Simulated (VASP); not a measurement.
# ZrS2 (P-3m1) in VASP: G0W0 quasiparticle levels with PBE

Aim: the G0W0 quasiparticle levels of ZrS2 with PBE.

All numbers are computed with VASP 6.6.1; they aren't measurements. Logs are shortened: lines on timing, memory, paths and dates and some standing lists are left out, and cuts for length are marked.

### Step 1. The cell of the first run

It takes space group P-3m1 (No. 164, trigonal). Conventional cell: a = 3.674 Å, b = 3.674 Å, c = 5.857 Å, α = 90.00°, β = 90.00°, γ = 120.00°. Within 3.4 Å of Zr (site symmetry -3m) lie 6 S at 2.57 Å. S (site symmetry 3m) has 3 Zr at 2.57 Å within 3.4 Å.

### Step 2. G0W0 quasiparticle levels, PBE

POSCAR

```
ZrS2
1.0
    3.6743613682      0.0000000000      0.0000000000
   -1.8371806841      3.1820902876      0.0000000000
    0.0000000000      0.0000000000      5.8571357017
Zr S
1 2
Direct
    0.0000000000      0.0000000000      0.0000000000
    0.6666666667      0.3333333333      0.7537647210
    0.3333333333      0.6666666667      0.2462352790
```

INCAR.step1

```
SYSTEM = ZrS2
ALGO = Normal
EDIFF = 1E-8
ENCUT = 500
GGA = PE
ISMEAR = 0
LASPH = .TRUE.
LCHARG = .FALSE.
LREAL = .FALSE.
LWAVE = .TRUE.
NELM = 100
PREC = Accurate
SIGMA = 0.01
```

INCAR.step2

```
SYSTEM = ZrS2
ALGO = Exact
EDIFF = 1E-8
ENCUT = 500
GGA = PE
ISMEAR = 0
ISTART = 1
LASPH = .TRUE.
LCHARG = .FALSE.
LOPTICS = .TRUE.
LREAL = .FALSE.
LWAVE = .TRUE.
NBANDS = 519
NELM = 1
PREC = Accurate
SIGMA = 0.01
```

INCAR.step3

```
SYSTEM = ZrS2
ALGO = EVGW0
EDIFF = 1E-8
ENCUT = 500
ENCUTGW = 200
GGA = PE
ISMEAR = 0
ISTART = 1
LASPH = .TRUE.
LCHARG = .FALSE.
LREAL = .FALSE.
LWAVE = .FALSE.
NBANDS = 519
NBANDSGW = 20
NELMGW = 1
NOMEGA = 48
PREC = Accurate
PRECFOCK = Fast
SIGMA = 0.01
```

KPOINTS

```
k-points
0
G
  6 6 2
  0 0 0
```

Potentials or basis: VASP PAW PBE potentials, release 64 (Zr_sv_GW, S_GW).

Command:

```sh
> cat potpaw_PBE.64/Zr_sv_GW/POTCAR potpaw_PBE.64/S_GW/POTCAR > POTCAR
> cp INCAR.step1 INCAR
> mpirun -np 1 vasp_std > vasp.out
> cp INCAR.step2 INCAR
> mpirun -np 1 vasp_std > vasp.out
> cp INCAR.step3 INCAR
> mpirun -np 1 vasp_std > vasp.out
```

OUTCAR:

```text
SYSTEM = ZrS2
   EDIFF = 1E-8
   ENCUT = 500
   ENCUTGW = 200
   GGA = PE
   ISMEAR = 0
   ISTART = 1
   LASPH = .TRUE.
   LREAL = .FALSE.
   NELMGW = 1
   PREC = Accurate
   PRECFOCK = Fast

 ion  position               nearest neighbor table
   1  0.000  0.000  0.000-
   2  0.667  0.333  0.754-
   3  0.333  0.667  0.246-

  LATTYP: Found a hexagonal cell.
 ALAT       =     3.6743613682
 C/A-ratio  =     1.5940554330

  Lattice vectors:

 A1 = (   3.6743613682,   0.0000000000,   0.0000000000)
 A2 = (  -1.8371806841,   3.1820902876,   0.0000000000)
 A3 = (   0.0000000000,   0.0000000000,   5.8571357017)

Analysis of symmetry for initial positions (statically):
=====================================================================
 Subroutine PRICEL returns:
 Original cell was already a primitive cell.

 Routine SETGRP: Setting up the symmetry group for a
 hexagonal supercell.

 Subroutine GETGRP returns: Found 12 space group operations
 (whereof 12 operations were pure point group operations)
 out of a pool of 24 trial point group operations.

The static configuration has the point symmetry D_3d.

Analysis of symmetry for dynamics (positions and initial velocities):
=====================================================================
 Subroutine PRICEL returns:
 Original cell was already a primitive cell.

 Routine SETGRP: Setting up the symmetry group for a
 hexagonal supercell.

 Subroutine GETGRP returns: Found 12 space group operations
 (whereof 12 operations were pure point group operations)
 out of a pool of 24 trial point group operations.

The dynamic configuration has the point symmetry D_3d.

 Subroutine INISYM returns: Found 12 space group operations
 (whereof 12 operations are pure point group operations),
 and found     1 'primitive' translations

----------------------------------------------------------------------------------------

                                     Primitive cell

  volume of cell :      68.4825

  direct lattice vectors                    reciprocal lattice vectors
     3.674361368  0.000000000  0.000000000     0.272156138  0.157129420  0.000000000
    -1.837180684  3.182090288  0.000000000     0.000000000  0.314258839  0.000000000
     0.000000000  0.000000000  5.857135702     0.000000000  0.000000000  0.170731916

  length of vectors
     3.674361368  3.674361368  5.857135702     0.314258839  0.314258839  0.170731916

  position of ions in fractional coordinates (direct lattice)
     0.000000000  0.000000000  0.000000000
     0.666666667  0.333333333  0.753764721
     0.333333333  0.666666667  0.246235279

  ion indices of the primitive-cell ions
   primitive index   ion index
                 1           1
                 2           2
                 3           3

----------------------------------------------------------------------------------------

 KPOINTS: k-points

Automatic generation of k-mesh.
 Grid dimensions read from file:
 generate k-points for:    6    6    2

 Generating k-lattice:

  Cartesian coordinates                     Fractional coordinates (reciprocal lattice)
     0.045359356  0.026188237  0.000000000     0.166666667 -0.000000000  0.000000000
     0.000000000  0.052376473  0.000000000     0.000000000  0.166666667  0.000000000
     0.000000000  0.000000000  0.085365958     0.000000000  0.000000000  0.500000000

  Length of vectors
     0.052376473  0.052376473  0.085365958

  Shift w.r.t. Gamma in fractional coordinates (k-lattice)
     0.000000000  0.000000000  0.000000000

 Subroutine IBZKPT returns following result:
 ===========================================

 Found     14 irreducible k-points:

 Following reciprocal coordinates:
            Coordinates               Weight
  0.000000  0.000000  0.000000      1.000000
  0.166667  0.000000  0.000000      6.000000
  0.333333 -0.000000  0.000000      6.000000
  0.500000  0.000000  0.000000      3.000000
  0.166667  0.166667  0.000000      6.000000
  0.333333  0.166667  0.000000     12.000000
  0.333333  0.333333  0.000000      2.000000
  0.000000  0.000000  0.500000      1.000000
  0.166667  0.000000  0.500000      6.000000
  0.333333 -0.000000  0.500000      6.000000
  0.500000  0.000000  0.500000      3.000000
  0.166667  0.166667  0.500000      6.000000
  0.333333  0.166667  0.500000     12.000000
  0.333333  0.333333  0.500000      2.000000
   k-points           NKPTS =     14   k-points in BZ     NKDIM =     72   number of bands    NBANDS=    519
   number of dos      NEDOS =    301   number of ions     NIONS =      3
   total plane-waves  NPLWV =  37632
   dimension x,y,z NGX =    28 NGY =   28 NGZ =   48
   dimension x,y,z NGXF=    56 NGYF=   56 NGZF=   96
   ions per type =               1   2
   NGX,Y,Z   is equivalent  to a cutoff of  12.67, 12.67, 13.62 a.u.
   NGXF,Y,Z  is equivalent  to a cutoff of  25.34, 25.34, 27.25 a.u.
 SYSTEM =  ZrS2
   PREC   = accura    normal or accurate (medium, high low for compatibility)
   ISTART =      1    job   : 0-new  1-cont  2-samecut
   ICHARG =      0    charge: 1-file 2-atom 10-const
   ISPIN  =      1    spin polarized calculation?
   LNONCOLLINEAR =      F non collinear calculations
   LSORBIT =      F    spin-orbit coupling
   LASPH  =      T    aspherical Exc in radial PAW
   ENCUT  =  500.0 eV  36.75 Ry    6.06 a.u.   6.70  6.70 10.68*2*pi/ulx,y,z
   NELM   =     60;   NELMIN=  2; NELMDL=  0     # of ELM steps
   EDIFF  = 0.1E-07   stopping-criterion for ELM
   LREAL  =      F    real-space projection
   EDIFFG = 0.1E-06   stopping-criterion for IOM
   NSW    =      0    number of steps for IOM
   IBRION =     -1    ionic relax: 0-MD 1-quasi-New 2-CG
   NFREE  =      0    steps in history (QN), initial steepest desc. (CG)
   ISIF   =      0    stress and relaxation
   ISYM   =      3    0-nonsym 1-usesym 2-fastsym
   POTIM  = 0.5000    time-step for ionic-motion
   TEBEG  =    0.0;   TEEND  =   0.0 temperature during run
   PSTRESS=    0.0 pullay stress
   NELECT =      24.0000    total number of electrons
   NUPDOWN=      -1.0000    fix difference up-down
   EMIN   =  10.00;   EMAX   =-10.00  energy-range for DOS
   EFERMI =   0.00;   METHOD = LEGACY
   ISMEAR =     0;   SIGMA  =   0.01  broadening in eV -4-tet -1-fermi 0-gaus
   EFERMI_NEDOS =   21; number of points for ismear=-14 and -15
   IALGO  =     38    algorithm
   IMIX   =      4    mixing-type and parameters
     AMIX     =   0.40;   BMIX     =  1.00
     AMIX_MAG =   1.60;   BMIX_MAG =  1.00
  volume/ion in A,a.u.               =      22.83       154.05
  Fermi-wavevector in a.u.,A,eV,Ry     =   1.154211  2.181143 18.125735  1.332204
  Thomas-Fermi vector in A             =   2.290850
   LORBIT       =      0    0 simple, 1 ext, 2 COOP (PROOUT), +10 PAW based schemes
   GGA     = PE    functional components
   LHFCALC =     T    Hartree Fock is set to
   PRECFOCK=fast      Normal, Fast or Accurate (Low or Medium for compatibility)
   ENCUT4O =  -1.0   cutoff for four orbital integrals eV
   NKREDX  =     1    reduce k-point grid by
   NKREDY  =     1    reduce k-point grid by
   NKREDZ  =     1    reduce k-point grid by
   AEXX    =    1.0000 exact exchange contribution
   HFSCREEN=    0.0000 screening length (either q_TF or 0.3 A-1)
   HFSCREENC=   0.0000 screening length for correlation (either q_TF or 0.3 A-1)
   ENCUTFOCK=  -1.0 apply spherical cutoff to Coloumb kernel
   IVDW    =     0    specifies the selected vdW correction
   LEPSILON=     F    determine dielectric tensor
   LRPA    =     F    only Hartree local field effects (RPA)
   LRPAFORCE           =     F    calculate RPA forces
   ENCUTGW             = 200.0    cutoff for response function in eV
   ENCUTGWSOFT         = 160.0    soft cutoff for Coulomb kernel in GW response function in eV
   ENCUTLF             =  -1.0    cutoff for local field effects
   NELMGW              =     1    number of iterations in solving QP/BSE equation
   NELMHF              =     1    number of iterations in the inner HF iteration
   NKREDLFX            =     1    NKREDLFY  =   1   NKREDLFZ  =   1
 non-spin polarized calculation
 Gauss-broadening in eV      SIGMA  =   0.01
  energy-cutoff  :      500.00
  volume of cell :       68.48
 maximum number of plane-waves:      1785
 NGX is ok and might be reduce to    28
  NGX = 16; NGY = 16; NGZ = 28
   NGX = 13   NGY = 13   NGZ = 21
 maximum number of plane-waves:       448

 QP shifts <psi_nk| G(iteration)W_0 |psi_nk>: iteration 1
 for sc-GW calculations column KS-energies equals QP-energies in previous step
 and V_xc(KS)=  KS-energies - (<T + V_ion + V_H > + <T+V_H+V_ion>^1  + <V_x>^1)

 k-point   1 :       0.0000    0.0000    0.0000
  band No.  KS-energies  QP-energies   sigma(KS)   V_xc(KS)     V^pw_x(r,r')   Z            occupation Imag(sigma)

      1     -44.4359     -45.1542     -21.8946     -20.6818     -34.2679       0.5922       2.0000       1.6736
      2     -22.5072     -23.5280     -20.8565     -19.3172     -27.5480       0.6632       2.0000       0.9720
      3     -22.3529     -23.4026     -21.0587     -19.4964     -27.5967       0.6719       2.0000       0.8288
      4     -22.3529     -23.4026     -21.0587     -19.4964     -27.5967       0.6719       2.0000       0.8288
      5      -8.1378      -8.8171     -14.2327     -13.2035     -21.2370       0.6601       2.0000       1.6596
      6      -6.6358      -7.3803     -15.1926     -14.0780     -21.4793       0.6680       2.0000       1.3218
[... 12 lines left out ...]
     19      10.4298      10.5661      -9.5409      -9.7132      -4.8723       0.7908       0.0000      -0.2991
     20      14.0495      14.4283      -9.8626     -10.3465      -4.7514       0.7830       0.0000      -0.4277

 k-point   2 :       0.1667    0.0000    0.0000
  band No.  KS-energies  QP-energies   sigma(KS)   V_xc(KS)     V^pw_x(r,r')   Z            occupation Imag(sigma)

      1     -44.4308     -45.1511     -21.8983     -20.6853     -34.2685       0.5938       2.0000       1.6744
      2     -22.4930     -23.5210     -20.8808     -19.3343     -27.5521       0.6648       2.0000       0.9467
      3     -22.4184     -23.4622     -20.9812     -19.4222     -27.5889       0.6696       2.0000       0.8843
      4     -22.3669     -23.4173     -21.0468     -19.4818     -27.5966       0.6712       2.0000       0.8362
      5      -7.8646      -8.5619     -14.4064     -13.3515     -21.2583       0.6611       2.0000       1.5858
      6      -6.7093      -7.4387     -15.1654     -14.0703     -21.4981       0.6661       2.0000       1.3333
[... 12 lines left out ...]
     19      11.9730      12.2589     -10.5812     -10.9476      -5.5392       0.7805       0.0000      -0.4297
     20      13.8389      14.1622     -10.0196     -10.4334      -4.7768       0.7813       0.0000      -0.5050
[... 246 lines left out ...]
      3     -22.4516     -23.4952     -20.9514     -19.3861     -27.5669       0.6667       2.0000       0.8791
      4     -22.4419     -23.4932     -20.9724     -19.4005     -27.5877       0.6688       2.0000       0.8811
      5      -7.0813      -7.7721     -14.9472     -13.8995     -21.4807       0.6594       2.0000       1.4112
      6      -6.7393      -7.4714     -15.2082     -14.1094     -21.4983       0.6663       2.0000       1.3161
[... 12 lines left out ...]
     19      12.5646      12.8741     -10.2614     -10.6559      -5.1924       0.7845       0.0000      -0.4261
     20      13.7525      14.0406     -10.0730     -10.4429      -4.8341       0.7788       0.0000      -0.5056

 k-point  14 :       0.3333    0.3333    0.5000
  band No.  KS-energies  QP-energies   sigma(KS)   V_xc(KS)     V^pw_x(r,r')   Z            occupation Imag(sigma)

      1     -44.4143     -45.1432     -21.9101     -20.7005     -34.2707       0.6025       2.0000       1.6778
      2     -22.5298     -23.5750     -20.8661     -19.3038     -27.5807       0.6690       2.0000       0.9705
      3     -22.5298     -23.5750     -20.8661     -19.3038     -27.5807       0.6690       2.0000       0.9705
      4     -22.4432     -23.4945     -20.9678     -19.3956     -27.5678       0.6687       2.0000       0.8579
      5      -6.8431      -7.5524     -15.1336     -14.0623     -21.5159       0.6621       2.0000       1.3494
      6      -6.8431      -7.5524     -15.1336     -14.0623     -21.5159       0.6621       2.0000       1.3494
[... 12 lines left out ...]
     19      13.1942      13.5362     -10.7825     -11.2205      -5.3225       0.7806       0.0000      -0.5553
     20      13.1942      13.5362     -10.7825     -11.2205      -5.3225       0.7806       0.0000      -0.5553
```

Wall time 41 min (1 thread of Intel Xeon 6975P-C (Granite Rapids), shared host); peak memory 1.7 GiB.

Results:

| Property | Result |
| --- | --- |
| Band gap on the k mesh, mean-field level | 0.88 eV, indirect (least direct gap 1.49 eV) |
| Quasiparticle gap | 1.97 eV |
| Least direct quasiparticle gap | 2.71 eV |

Mean-field levels at points of the mesh, in eV from the valence-band top:
| k point | band 10 | band 11 | band 12 | band 13 | band 14 | band 15 |
| --- | --- | --- | --- | --- | --- | --- |
| (0.00, 0.00, 0.00) | -0.17 | -0.17 | 0.00 | 1.49 | 1.49 | 2.31 |
| (0.50, 0.00, 0.00) | -2.52 | -1.89 | -1.31 | 1.06 | 3.19 | 3.47 |
| (0.00, 0.00, 0.50) | -1.83 | -0.31 | -0.31 | 1.46 | 1.46 | 2.65 |
| (0.50, 0.00, 0.50) | -2.32 | -1.03 | -0.81 | 0.88 | 3.17 | 3.46 |

Caveat: the k points lie up to 0.54 Å⁻¹ apart; screening cutoff and mesh are small and nothing is extrapolated, so the quasiparticle values aren't converged. A k mesh can miss the band edges.

Checking the settings:

The output of the VASP run above holds a warning:

```
Automatic setting of frequency mesh for GW failed. Frequency mesh
properly not suitable for determining QP energies. Consider
increasing number of kpoints.
```

The frequency grid, with NOMEGA = 48 and OMEGAMAX left to VASP, is too coarse for a Kohn–Sham gap of 0.88 eV. By default VASP stretches the grid to reach the deepest valence level, and Zr_sv_GW holds deep semicore states, so few points are left for the transitions near the gap. The warning speaks of k-points, but it appears when OMEGAMAX/NOMEGA is more than about half the Kohn–Sham gap, and a denser frequency grid ends it on the same k mesh.

The run was repeated with these lines in the INCAR, all else as before:

```
NOMEGA = 96
OMEGAMAX = 30
```

The warning no longer appears. A third run, with NOMEGA = 192, tests whether that is enough.

|  | first run | second run | third run |
| --- | --- | --- | --- |
| quasiparticle gap (eV) | 1.97 | 1.83 | 1.80 |
| least direct quasiparticle gap (eV) | 2.71 | 2.56 | 2.53 |

The coarse grid made the gap 0.14 eV wider than the second run's. Refining further moves it by only 0.03 eV, so about 1.80 eV is the value to keep from these settings. The k mesh, the bands and the response cutoff are unchanged, so this says nothing about their convergence.

All runs used VASP 6.6.1, the later ones in a build with local bug fixes that don't change this comparison. The second took 60 min on one core of an Intel Xeon 6975P-C, on a shared host.
